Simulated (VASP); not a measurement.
# Eu3Mg (Pm-3m) in VASP: a series of runs, part 2 of 2

VASP 6.6.1.

## (3) Single point, LDA, collinear spin, ferromagnetic start (29.76 Å³/atom)

This run uses another cell than the first one, of 29.76 Å³/atom.

INCAR reads:

```
SYSTEM = Eu3Mg
ALGO = Normal
EDIFF = 1E-6
ENCUT = 520
GGA = CA
ISIF = 2
ISMEAR = -1
ISPIN = 2
LASPH = .True.
LCHARG = .True.
LELF = .True.
LMAXMIX = 6
LORBIT = 11
LREAL = .False.
LVHAR = .True.
LWAVE = .False.
MAGMOM = 7 7 7 0
NBANDS = 38
NELM = 150
PREC = Accurate
SIGMA = 0.05
```

KPOINTS reads:

```
k-points
0
Gamma
  5 5 5
  0 0 0
```

POSCAR reads:

```
Eu3Mg
1.0
    4.9192239874      0.0000000000      0.0000000000
    0.0000000000      4.9192239874      0.0000000000
    0.0000000000      0.0000000000      4.9192239874
Eu Mg
3 1
Direct
    0.5000000000      0.5000000000      0.0000000000
    0.5000000000      0.0000000000      0.5000000000
    0.0000000000      0.5000000000      0.5000000000
    0.0000000000      0.0000000000      0.0000000000
```

Potentials or basis: VASP PAW PBE potentials, release 64 (Eu, Mg).

Launch:

```bash
$ cat potpaw_PBE.64/Eu/POTCAR potpaw_PBE.64/Mg/POTCAR > POTCAR
$ mpirun -np 1 vasp_std > vasp.out
```

Run time: 5.2 min. Hardware: 1 thread of Intel Xeon 6975P-C (Granite Rapids), shared host; peak memory 0.27 GiB.

It converged, with:

```yaml
Free_energy: -36.1333 eV
Pressure: 0.9 GPa
Net_moment: 22.16 μB per cell
Site_moments: Eu +6.71; Mg +0.02 μB
Valence_electrons_inside_the_program's_atomic_spheres: Eu 14.76; Mg 0.38
```

Levels at points of the mesh, in eV from the Fermi level:
Spin up:
```
           k point  band 35  band 36  band 37  band 38
(0.00, 0.00, 0.00)    -0.43    -0.42    -0.42    -0.39
```
Spin down:
```csv
k point,band 13,band 14,band 15,band 16,band 17,band 18
"(0.00, 0.00, 0.00)",-4.57,-1.81,-0.36,-0.36,0.34,0.34
```

Caveat: the highest band isn't always empty, so the run may have too few bands; the PAW data sets were made with another functional, which shifts forces and pressure a little; spin-orbit coupling is left out, which moves the levels of the heavy elements; semilocal functionals describe open f shells poorly, which spoils levels, moments and volumes. The state reached can hang on the start; a lower one may exist.

## (4) Single point, LDA, collinear spin, ferromagnetic start (31.62 Å³/atom)

This run uses another cell than the first one, of 31.62 Å³/atom.

INCAR reads:

```
SYSTEM = Eu3Mg
ALGO = Normal ; EDIFF = 1E-6
ENCUT = 520 ; GGA = CA
ISIF = 2 ; ISMEAR = -1
ISPIN = 2 ; LASPH = .TRUE.
LCHARG = .FALSE. ; LMAXMIX = 6
LORBIT = 11 ; LREAL = .FALSE.
LWAVE = .FALSE. ; MAGMOM = 7 7 7 0
NBANDS = 38 ; NELM = 150
PREC = Accurate ; SIGMA = 0.05
```

KPOINTS reads:

```
k-points
0
G
  5 5 5
  0 0 0
```

POSCAR reads:

```
Eu3Mg
1.0
    5.0196439215      0.0000000000      0.0000000000
    0.0000000000      5.0196439215      0.0000000000
    0.0000000000      0.0000000000      5.0196439215
Eu Mg
3 1
Direct
    0.5000000000      0.5000000000      0.0000000000
    0.5000000000      0.0000000000      0.5000000000
    0.0000000000      0.5000000000      0.5000000000
    0.0000000000      0.0000000000      0.0000000000
```

Potentials or basis: VASP PAW PBE potentials, release 64 (Eu, Mg).

Launch:

```bash
$ cat potpaw_PBE.64/Eu/POTCAR potpaw_PBE.64/Mg/POTCAR > POTCAR
$ mpirun -np 1 vasp_std > vasp.out
```

OUTCAR:

```text
SYSTEM = Eu3Mg
   EDIFF = 1E-6
   ENCUT = 520
   GGA = CA
   ISIF = 2
   ISMEAR = -1
   ISPIN = 2
   LASPH = .TRUE.
   LORBIT = 11
   LREAL = .FALSE.
   NELM = 150
   PREC = Accurate

 ion  position               nearest neighbor table
   1  0.500  0.500  0.000-   2 3.55   3 3.55   4 3.55   2 3.55   3 3.55   2 3.55   4 3.55   2 3.55
                             3 3.55   4 3.55   3 3.55   4 3.55
   2  0.500  0.000  0.500-   1 3.55   3 3.55   4 3.55   1 3.55   4 3.55   1 3.55   3 3.55   1 3.55
                             3 3.55   4 3.55   4 3.55   3 3.55
   3  0.000  0.500  0.500-   1 3.55   2 3.55   4 3.55   1 3.55   4 3.55   2 3.55   4 3.55   4 3.55
                             1 3.55   2 3.55   1 3.55   2 3.55
   4  0.000  0.000  0.000-   1 3.55   2 3.55   3 3.55   2 3.55   3 3.55   1 3.55   3 3.55   3 3.55
[... 1041 lines left out ...]
      2.50982      2.50982      0.00000         0.000000      0.000000      0.000000
      2.50982      0.00000      2.50982         0.000000      0.000000      0.000000
      0.00000      2.50982      2.50982         0.000000      0.000000      0.000000
      0.00000      0.00000      0.00000         0.000000      0.000000      0.000000
 -----------------------------------------------------------------------------------
    total drift:                               -0.000000     -0.000000     -0.000000

  FREE ENERGIE OF THE ION-ELECTRON SYSTEM (eV)
  ---------------------------------------------------
  free  energy   TOTEN  =       -36.1447535508 eV

  energy  without entropy=      -36.1065293952  energy(sigma->0) =      -36.12564147

 total charge

# of ion       s       p       d       f       tot
--------------------------------------------------
    1        2.084   5.641   0.433   6.576  14.734
    2        2.084   5.641   0.433   6.576  14.734
    3        2.084   5.641   0.433   6.576  14.734
    4        0.243   0.119   0.008   0.000   0.370
--------------------------------------------------
tot          6.496  17.043   1.306  19.727  44.572

 magnetization (x)

# of ion       s       p       d       f       tot
--------------------------------------------------
    1        0.007  -0.062   0.210   6.568   6.723
    2        0.007  -0.062   0.210   6.568   6.723
    3        0.007  -0.062   0.210   6.568   6.723
    4       -0.010   0.026   0.003   0.000   0.019
--------------------------------------------------
tot          0.011  -0.161   0.632  19.705  20.187
```

OSZICAR:

```text
N       E                     dE             d eps       ncg     rms          rms(c)
DAV:   1     0.552762157681E+03    0.55276E+03   -0.17322E+04  1876   0.593E+03
DAV:   2     0.166437514013E+03   -0.38632E+03   -0.32621E+03  2228   0.496E+02
DAV:   3     0.201177898776E+01   -0.16443E+03   -0.15936E+03  2428   0.327E+02
[... lines left out ...]
DAV:  74    -0.361447478848E+02   -0.14616E-05   -0.14567E-05  1012   0.667E-03    0.121E-02
DAV:  75    -0.361447492032E+02   -0.13184E-05   -0.13240E-05  1036   0.108E-02    0.105E-02
DAV:  76    -0.361447504207E+02   -0.12174E-05   -0.12012E-05  1036   0.106E-02    0.115E-02
DAV:  77    -0.361447515824E+02   -0.11618E-05   -0.11113E-05  1030   0.112E-02    0.106E-02
DAV:  78    -0.361447526181E+02   -0.10357E-05   -0.10061E-05  1030   0.871E-03    0.113E-02
DAV:  79    -0.361447535508E+02   -0.93271E-06   -0.90727E-06  1030   0.741E-03
   1 F= -.36144754E+02 E0= -.36125641E+02  d E =-.382242E-01  mag=    22.2931
```

Wall time 4.8 min (1 thread of Intel Xeon 6975P-C (Granite Rapids), shared host); peak memory 0.27 GiB.

Results:

```yaml
Free_energy: -36.1448 eV
Pressure: -0.5 GPa
Net_moment: 22.29 μB per cell
Site_moments: Eu +6.72; Mg +0.02 μB
Valence_electrons_inside_the_program's_atomic_spheres: Eu 14.73; Mg 0.37
```

Caveat: the highest band isn't always empty, so the run may have too few bands; the PAW data sets were made with another functional, which shifts forces and pressure a little; spin-orbit coupling is left out, which moves the levels of the heavy elements; semilocal functionals describe open f shells poorly, which spoils levels, moments and volumes. The state reached can hang on the start; a lower one may exist.

## (5) Summary

| cell | pressure (GPa) | moment (μB) |
| --- | --- | --- |
| a = 4.749 Å, 4 atoms | 4.3 | 21.84 |
| a = 4.919 Å, 4 atoms | 0.9 | 22.16 |
| a = 5.020 Å, 4 atoms | -0.5 | 22.29 |

Alike in all rows: task single point; level LDA; potentials or basis VASP PAW PBE potentials, release 64 (Eu, Mg); spin collinear, ferromagnetic start; k mesh 5 × 5 × 5; cutoff (eV) 520; smearing fermi-dirac 0.05 eV.

Caveats: the highest band isn't always empty, so the run may have too few bands; the PAW data sets were made with another functional, which shifts forces and pressure a little; spin-orbit coupling is left out, which moves the levels of the heavy elements; semilocal functionals describe open f shells poorly, which spoils levels, moments and volumes; the cell stands under pressure (at least some runs).

Total energies depend on the potentials used, so only differences within one code and one set of settings carry meaning.

Refining the calculation:

The output of the VASP runs behind these results holds a warning:

```
Your highest band is occupied at some k-points! Unless you are
performing a calculation for an insulator or semiconductor, without
unoccupied bands, you have included TOO FEW BANDS!! Please increase
the parameter NBANDS in file INCAR to ensure that the highest band
is unoccupied at all k-points. It is always recommended to include
a few unoccupied bands to accelerate the convergence of
molecular-dynamics runs (even for insulators or semiconductors),
since the presence of unoccupied bands improves wavefunction
prediction and helps to suppress 'band-crossings'.
```

With so few bands the highest one wasn't always empty. A run without an empty band can't tell whether further states should be occupied, and if they should, its results are off.

The runs in the next table were repeated with the change shown and all else as before. The warning no longer appears.

| run | change | quantity | first run | second run |
| --- | --- | --- | --- | --- |
| step 3: Eu3Mg, LDA, 5×5×5 mesh, input cell of 29.76 Å³ per atom | NBANDS 38 → 54 | energy per atom, σ → 0 (eV) | -9.0286 | -9.0391 |
| step 4: Eu3Mg, LDA, 5×5×5 mesh, input cell of 31.62 Å³ per atom | NBANDS 38 → 54 | energy per atom, σ → 0 (eV) | -9.0314 | -9.0410 |
| Eu3Mg, LDA, 5×5×5 mesh, input cell of 26.78 Å³ per atom; its input isn't in this part, but step 5 uses its results | NBANDS 38 → 54 | size of the cell's net moment (μB) | 21.84 | 22.06 |

As far as this setting goes, the second runs' values are the better ones. The other settings and the input cells are as before, and weren't tested. What the text above works out from the first values needs another look.

All runs used VASP 6.6.1, the later ones in a build with local bug fixes that don't change this comparison. The second runs took 137 s to 255 s each on one core of an Intel Xeon, on a shared host.
